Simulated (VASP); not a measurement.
# Ti in VASP: notebook

Runs on Ti. Level: PBE. Tasks: single point.

Everything below comes from runs of VASP 6.6.1. Logs are shortened: lines on timing, memory, paths and dates and some standing lists are left out, and cuts for length are marked.

## (1) The cell of the first run

The cell holds a disordered packing, 22 atoms: a = 7.405 Å, b = 7.268 Å, c = 7.433 Å, α = 95.87°, β = 91.79°, γ = 89.58°.

## (2) Single point, PBE

INCAR reads:

```
SYSTEM = Ti
PREC = Accurate
ENCUT = 400
EDIFF = 1E-6
ISMEAR = -1
SIGMA = 0.2508
LREAL = Auto
LASPH = .TRUE.
NELM = 120
ALGO = Normal
ISIF = 2
LWAVE = .FALSE.
LCHARG = .FALSE.
GGA = PE
NBANDS = 149
ISYM = -1
GGA_COMPAT = .FALSE.
```

KPOINTS reads:

```
explicit points
1
Reciprocal
  0.25000000   0.25000000   0.25000000 1
```

POSCAR reads:

```
Ti
1.0
    7.4036360000      0.0242520000     -0.1156530000
    0.0242520000      7.2584860000     -0.3764210000
   -0.1156530000     -0.3764210000      7.4221130000
Ti
22
Direct
    0.6412133425      1.0628091705      0.2333137393
    0.6753360310      0.7458731764      0.5340118057
    0.3034095205      0.5147659116      0.6988729383
    0.6835662305      0.3873028427      0.8988475935
    0.9851351469      0.8871713339      0.3665077257
    0.0994451809      0.9402351161      0.6729570644
    0.1129557378      0.4756211678      0.1133730335
    0.9666315369      0.5208195975      0.5619652073
    0.1170698570     -0.1687649669     -0.0301788988
    0.4641833281      0.7819082786      0.8754311462
    0.3276797141      0.5976863873      0.3959985316
    0.8695172798      0.6052088276      0.8222610723
    0.4557264675      0.0737164274      0.6456784671
    0.7802168846      0.1967099660      0.5193157508
    0.2428575668      0.1743068026      0.4414612048
    0.0608356933      0.2941923740      0.8202215485
    0.6614156155      0.6662762286      0.1446049211
    0.3780440852      0.1890502458      0.0365199796
    0.7477139164      0.0162189295      0.8649582003
    0.5658628990      0.3774835610      0.3504332905
    0.8696338972      0.2546016776      0.1470297188
    0.3392616071      0.8887782637      0.2169256148
```

Potentials or basis: VASP PAW PBE potentials, release 64 (Ti_sv).

Started as:

```sh
cat potpaw_PBE.64/Ti_sv/POTCAR > POTCAR
mpirun -np 1 vasp_std > vasp.out
```

OUTCAR:

```text
SYSTEM = Ti
   PREC = Accurate
   ENCUT = 400
   EDIFF = 1E-6
   ISMEAR = -1
   LREAL = Auto
   LASPH = .TRUE.
   NELM = 120
   ISIF = 2
   GGA = PE
   ISYM = -1

 ion  position               nearest neighbor table
   1  0.641  0.063  0.233-  21 2.35  20 2.43  14 2.45  22 2.57  18 2.62  19 2.86  17 2.89
   2  0.675  0.746  0.534-   8 2.71  12 2.82   5 2.89  17 2.89  11 2.91
   3  0.303  0.515  0.699-  11 2.40  10 2.51  16 2.66   8 2.67
   4  0.684  0.387  0.899-  12 2.23  21 2.53  17 2.59  19 2.72
   5  0.985  0.887  0.367-   6 2.40  15 2.84  14 2.86  22 2.88   2 2.89
   6  0.099  0.940  0.673-   5 2.40   9 2.42  16 2.71  15 2.78  13 2.84
   7  0.113  0.476  0.113-  16 2.45  21 2.46  11 2.68  18 2.88   9 2.90
   8  0.967  0.521  0.562-  12 2.12   3 2.67   2 2.71  14 2.72  16 2.73
   9  0.117  0.831  0.970-   6 2.42  22 2.43  12 2.61  10 2.70   7 2.90
  10  0.464  0.782  0.875-   3 2.51  17 2.64   9 2.70  19 2.72  22 2.76  13 2.86
  11  0.328  0.598  0.396-  20 2.38   3 2.40  22 2.62   7 2.68   2 2.91
  12  0.870  0.605  0.822-   8 2.12   4 2.23   9 2.61  16 2.66   2 2.82  17 2.88
  13  0.456  0.074  0.646-  15 2.32  19 2.72  14 2.79   6 2.84  10 2.86
  14  0.780  0.197  0.519-   1 2.45  20 2.45   8 2.72  13 2.79   5 2.86
  15  0.243  0.174  0.441-  13 2.32  22 2.64   6 2.78   5 2.84
  16  0.061  0.294  0.820-   7 2.45   3 2.66  12 2.66   6 2.71   8 2.73  21 2.89
  17  0.661  0.666  0.145-   4 2.59  10 2.64  20 2.83  12 2.88   2 2.89   1 2.89  22 2.91
  18  0.378  0.189  0.037-   1 2.62  22 2.70   7 2.88  20 2.90
  19  0.748  0.016  0.865-  21 2.72  10 2.72  13 2.72   4 2.72   1 2.86
  20  0.566  0.377  0.350-  11 2.38   1 2.43  14 2.45  17 2.83  21 2.84  18 2.90
  21  0.870  0.255  0.147-   1 2.35   7 2.46   4 2.53  19 2.72  20 2.84  16 2.89
  22  0.339  0.889  0.217-   9 2.43   1 2.57  11 2.62  15 2.64  18 2.70  10 2.76   5 2.88  17 2.91

IMPORTANT INFORMATION: All symmetrisations will be switched off!
NOSYMM: (Re-)initialisation of all symmetry stuff for point group C_1.

----------------------------------------------------------------------------------------

                                     Primitive cell

  volume of cell :     397.7099

  direct lattice vectors                    reciprocal lattice vectors
     7.403636000  0.024252000 -0.115653000     0.135102507 -0.000343132  0.002087795
     0.024252000  7.258486000 -0.376421000    -0.000343132  0.138133954  0.007000276
    -0.115653000 -0.376421000  7.422113000     0.002087795  0.007000276  0.135120081

  length of vectors
     7.404578975  7.268280398  7.432552036     0.135119073  0.138311644  0.135317401

  position of ions in fractional coordinates (direct lattice)
     0.641213343  0.062809171  0.233313739
     0.675336031  0.745873176  0.534011806
     0.303409520  0.514765912  0.698872938
     0.683566230  0.387302843  0.898847594
     0.985135147  0.887171334  0.366507726
     0.099445181  0.940235116  0.672957064
[... 14 lines left out ...]
     0.869633897  0.254601678  0.147029719
     0.339261607  0.888778264  0.216925615

  ion indices of the primitive-cell ions
   primitive index   ion index
                 1           1
                 2           2
                 3           3
                 4           4
                 5           5
                 6           6
[... 14 lines left out ...]
                21          21
                22          22

----------------------------------------------------------------------------------------

 KPOINTS: explicit points

Read explicit list of k-points.

 Found      1 k-points:

 Following reciprocal coordinates:
            Coordinates               Weight
  0.250000  0.250000  0.250000      1.000000
   k-points           NKPTS =      1   k-points in BZ     NKDIM =      1   number of bands    NBANDS=    149
   number of dos      NEDOS =    301   number of ions     NIONS =     22
   total plane-waves  NPLWV = 110592
   dimension x,y,z NGX =    48 NGY =   48 NGZ =   48
   dimension x,y,z NGXF=    96 NGYF=   96 NGZF=   96
   ions per type =              22
   NGX,Y,Z   is equivalent  to a cutoff of  10.78, 10.98, 10.74 a.u.
   NGXF,Y,Z  is equivalent  to a cutoff of  21.55, 21.96, 21.47 a.u.
 SYSTEM =  Ti
   PREC   = accura    normal or accurate (medium, high low for compatibility)
   ISTART =      0    job   : 0-new  1-cont  2-samecut
   ICHARG =      2    charge: 1-file 2-atom 10-const
   ISPIN  =      1    spin polarized calculation?
   LNONCOLLINEAR =      F non collinear calculations
   LSORBIT =      F    spin-orbit coupling
   LASPH  =      T    aspherical Exc in radial PAW
   ENCUT  =  400.0 eV  29.40 Ry    5.42 a.u.  12.07 11.85 12.12*2*pi/ulx,y,z
   NELM   =    120;   NELMIN=  2; NELMDL= -5     # of ELM steps
   EDIFF  = 0.1E-05   stopping-criterion for ELM
   LREAL  =      T    real-space projection
   EDIFFG = 0.1E-04   stopping-criterion for IOM
   NSW    =      0    number of steps for IOM
   IBRION =     -1    ionic relax: 0-MD 1-quasi-New 2-CG
   NFREE  =      0    steps in history (QN), initial steepest desc. (CG)
   ISIF   =      2    stress and relaxation
   ISYM   =     -1    0-nonsym 1-usesym 2-fastsym
   POTIM  = 0.5000    time-step for ionic-motion
   TEBEG  =    0.0;   TEEND  =   0.0 temperature during run
   PSTRESS=    0.0 pullay stress
   NELECT =     264.0000    total number of electrons
   NUPDOWN=      -1.0000    fix difference up-down
   EMIN   =  10.00;   EMAX   =-10.00  energy-range for DOS
   EFERMI =   0.00;   METHOD = LEGACY
   ISMEAR =    -1;   SIGMA  =   0.25  broadening in eV -4-tet -1-fermi 0-gaus
   EFERMI_NEDOS =   21; number of points for ismear=-14 and -15
   IALGO  =     38    algorithm
   IMIX   =      4    mixing-type and parameters
     AMIX     =   0.40;   BMIX     =  1.00
     AMIX_MAG =   1.60;   BMIX_MAG =  1.00
  volume/ion in A,a.u.               =      18.08       121.99
  Fermi-wavevector in a.u.,A,eV,Ry     =   1.428085  2.698689 27.748077  2.039426
  Thomas-Fermi vector in A             =   2.548185
   LORBIT       =      0    0 simple, 1 ext, 2 COOP (PROOUT), +10 PAW based schemes
   GGA     = PE    functional components
   LHFCALC =     F    Hartree Fock is set to
   AEXX    =    0.0000 exact exchange contribution
   IVDW    =     0    specifies the selected vdW correction
   LEPSILON=     F    determine dielectric tensor
   LRPA    =     F    only Hartree local field effects (RPA)
 non-spin polarized calculation
  energy-cutoff  :      400.00
  volume of cell :      397.71
 maximum number of plane-waves:      7222
 NGX is ok and might be reduce to    48
   NGX = 25   NGY = 23   NGZ = 25

 number of electron     263.9999977 magnetization

 Free energy of the ion-electron system (eV)
  ---------------------------------------------------
  ext. energy  EPLUGINS =         0.00000000
  ---------------------------------------------------
  free energy    TOTEN  =      -163.98408886 eV

  energy without entropy =     -157.13484973  energy(sigma->0) =     -160.55946930

 E-fermi :   7.6586     XC(G=0): -11.1890

 val. band max:        7.6152641007   @ k =   0.2500   0.2500   0.2500
 cond. band min:       7.7003593236   @ k =   0.2500   0.2500   0.2500
 fundamental gap:      0.0850952229
 Fermi energy:         7.6586143820

 k-point     1 :       0.2500    0.2500    0.2500
  band No.  band energies     occupation
      1     -49.0847      2.00000
      2     -49.0593      2.00000
      3     -49.0072      2.00000
      4     -48.9931      2.00000
      5     -48.9689      2.00000
      6     -48.9429      2.00000
[... 136 lines left out ...]
    143       8.2641      0.16417
    144       8.3231      0.13206
 [bands above 144 left out]

------------------------ aborting loop because EDIFF is reached ----------------------------------------

  FORCE on cell =-STRESS in cart. coord.  units (eV):
  Direction    XX          YY          ZZ          XY          YZ          ZX
  --------------------------------------------------------------------------------------
  -------------------------------------------------------------------------------------
  Total        4.0050132      6.4123605     10.8174500      4.0673645     -1.2170101      8.7104351
  in kB       16.1342240     25.8322397     43.5781738     16.3854068     -4.9027338     35.0900494
  external PRESSURE =      28.5148792 kB  Pullay stress =       0.0000000 kB

 VOLUME and BASIS-vectors are now :
 -----------------------------------------------------------------------------
  energy-cutoff  :      400.00
  volume of cell :      397.71
      direct lattice vectors                 reciprocal lattice vectors
     7.403636000  0.024252000 -0.115653000     0.135102507 -0.000343132  0.002087795
     0.024252000  7.258486000 -0.376421000    -0.000343132  0.138133954  0.007000276
    -0.115653000 -0.376421000  7.422113000     0.002087795  0.007000276  0.135120081

 POSITION                                       TOTAL-FORCE (eV/Angst)
 -----------------------------------------------------------------------------------
      4.72185      0.38363      1.63388        -0.543734     -2.443165     -0.275075
      4.95627      5.22928      3.60463        -0.605698      0.465802     -0.099378
      2.17799      3.48071      4.95826         0.542291     -0.904440      1.481125
      4.96631      2.48946      6.44650        -2.516232     -1.360358     -1.193847
      7.27271      6.32545      2.27238        -0.586976     -0.663703     -1.656225
      0.68123      6.57378      4.62934         0.153978     -1.426853     -0.134520
[... 14 lines left out ...]
      6.42762      1.81377      0.89486         1.839090     -0.620850      1.258520
      2.50824      6.37776      1.23626         0.461893     -0.992514      1.242307
 -----------------------------------------------------------------------------------
    total drift:                                0.003570     -0.005243     -0.003939

  FREE ENERGIE OF THE ION-ELECTRON SYSTEM (eV)
  ---------------------------------------------------
  free  energy   TOTEN  =      -163.9840888598 eV

  energy  without entropy=     -157.1348497321  energy(sigma->0) =     -160.55946930
```

It took 2.2 min on 1 thread of AMD EPYC 9R45 (Zen 5), shared host; peak memory 0.3 GiB.

Results:

* Free energy: -163.9841 eV
* Pressure: 2.9 GPa
* Largest force: 4.098 eV/Å

Forces in eV/Å, atoms in the order of the input:
```
Ti  -0.544 -2.443 -0.275
Ti  -0.606  0.466 -0.099
Ti   0.542 -0.904  1.481
Ti  -2.516 -1.360 -1.194
Ti  -0.587 -0.664 -1.656
Ti   0.154 -1.427 -0.135
Ti   0.538  1.962  0.556
Ti   1.196 -0.004 -3.920
Ti  -0.731  0.924  0.580
Ti   0.601  0.637 -0.535
Ti  -0.726  1.462 -0.460
Ti  -0.002  2.384  1.849
Ti   0.501 -0.444  0.437
Ti   1.683 -0.593  2.084
Ti  -1.547  2.403 -1.103
Ti   0.118 -1.741 -0.399
Ti   0.769  0.191  1.094
Ti  -0.503  0.399 -0.946
Ti   0.116 -0.707 -0.506
Ti  -0.758  1.070  0.644
Ti   1.839 -0.621  1.259
Ti   0.462 -0.993  1.242
```

Stress tensor (GPa, compression positive):
```
 1.61  1.64  3.51
 1.64  2.58 -0.49
 3.51 -0.49  4.36
```

Caveat: the atoms stand as in a frame of molecular dynamics.

## (3) Single point, PBE

INCAR reads:

```
SYSTEM = Ti
  ALGO = Normal
  EDIFF = 1E-6
  ENCUT = 400
  GGA = PE
  GGA_COMPAT = .FALSE.
  ISIF = 2
  ISMEAR = -1
  ISYM = -1
  LASPH = .TRUE.
  LCHARG = .FALSE.
  LREAL = Auto
  LWAVE = .FALSE.
  NBANDS = 149
  NELM = 120
  PREC = Accurate
  SIGMA = 0.181
```

KPOINTS is that of step 2.

POSCAR reads:

```
Ti
1.0
    7.4036360000      0.0242520000     -0.1156530000
    0.0242520000      7.2584860000     -0.3764210000
   -0.1156530000     -0.3764210000      7.4221130000
Ti
22
Direct
    0.6556065173     -0.0556333817      0.2119771401
    0.6597536585      0.8277162925      0.5269272085
    0.3399000340      0.4936873221      0.7574730719
    0.6955757281      0.3296603775      0.8655238082
    0.9517680881      0.8498771434      0.3445972109
    0.0608229398      0.9005605249      0.6761977686
    0.1752291704      0.4649313699      0.2311441109
    0.9863270388      0.5102305778      0.5231639811
    0.1146217909      0.8420600698      0.9788562162
    0.4553123136      0.8698680506      0.8671601788
    0.2912140885      0.6589004618      0.4652777118
    0.8053332133      0.6392297819      0.8319072636
    0.4640347698      0.1412509695      0.6628375025
    0.7647735473      0.1561680895      0.5294316192
    0.2009630451      0.2416269838      0.3950279994
    0.0541132407      0.2461661295      0.8415411432
    0.6496513016      0.6221925156      0.1811987302
    0.3311120103      0.1619590328      0.0021930249
    0.7631252252     -0.0121263726      0.8915315760
    0.5517938564      0.3997788355      0.3653281436
    0.9382544097      0.2052742572      0.1684732472
    0.3106602250      0.8963797986      0.2676214937
```

Potentials or basis: VASP PAW PBE potentials, release 64 (Ti_sv).

Started as:

```sh
cat potpaw_PBE.64/Ti_sv/POTCAR > POTCAR
mpirun -np 1 vasp_std > vasp.out
```

It took 2.2 min on 1 thread of AMD EPYC 9R45 (Zen 5), shared host; peak memory 0.29 GiB.

The run converged. Its results:

* Free energy: -162.3750 eV
* Pressure: 4.0 GPa
* Largest force: 4.875 eV/Å

Forces in eV/Å, atoms in the order of the input:
```
Ti  -0.850  2.778 -0.623
Ti  -0.887 -2.007  1.231
Ti   0.066  0.383  0.640
Ti  -0.625  0.275  0.865
Ti   1.313 -0.544 -1.006
Ti   0.848  0.021 -0.895
Ti   0.181  2.211 -4.341
Ti  -1.722 -0.202  0.880
Ti  -0.741 -0.774  1.323
Ti  -0.529 -2.324 -0.413
Ti   1.212  0.485  1.624
Ti  -0.046 -0.212 -0.010
Ti  -2.179 -0.552 -1.253
Ti   2.283  1.247 -0.342
Ti   0.874 -1.794  2.450
Ti  -0.581  1.297 -1.177
Ti  -0.545 -0.914 -0.944
Ti   0.920  1.249  1.788
Ti   1.004  0.605 -0.415
Ti   0.331 -1.258  0.721
Ti  -1.062 -0.466  0.190
Ti   0.736  0.497 -0.293
```

Stress tensor (GPa, compression positive):
```
 2.00  1.53  0.29
 1.53  6.33 -1.61
 0.29 -1.61  3.77
```

Levels at points of the mesh, in eV from the Fermi level:
```tsv
k point	band 130	band 131	band 132	band 133	band 134	band 135
(0.25, 0.25, 0.25)	-0.11	-0.06	-0.05	0.01	0.09	0.12
```

Caveat: the atoms stand as in a frame of molecular dynamics.

Checking the settings:

The output of one of the VASP runs behind these results (Ti, PBE, 1×1×1 mesh) holds a warning:

```
Your highest band is occupied at some k-points! Unless you are
performing a calculation for an insulator or semiconductor, without
unoccupied bands, you have included TOO FEW BANDS!! Please increase
the parameter NBANDS in file INCAR to ensure that the highest band
is unoccupied at all k-points. It is always recommended to include
a few unoccupied bands to accelerate the convergence of
molecular-dynamics runs (even for insulators or semiconductors),
since the presence of unoccupied bands improves wavefunction
prediction and helps to suppress 'band-crossings'.
```

With 149 bands the highest one wasn't always empty. A run without an empty band can't tell whether further states should be occupied, and if they should, its results are off.

So the calculation was run again with this line in the INCAR, and nothing else changed:

```
NBANDS = 209
```

The warning no longer appears.

|  | first run | second run |
| --- | --- | --- |
| energy per atom, σ → 0 (eV) | -7.2982 | -7.2947 |
| pressure (GPa) | 2.85 | 2.92 |
| largest force on an atom (eV/Å) | 4.098 | 4.102 |

With the change the energy per atom rises by 0.0035 eV. As far as this setting goes, the second run's values are the better ones. The other settings and the input cell are as before, and weren't tested.

Both runs used VASP 6.6.1, the later one in a build with local bug fixes that don't change this comparison. The second took 161 s on one core of an Intel Xeon 6975P-C, on a shared host.
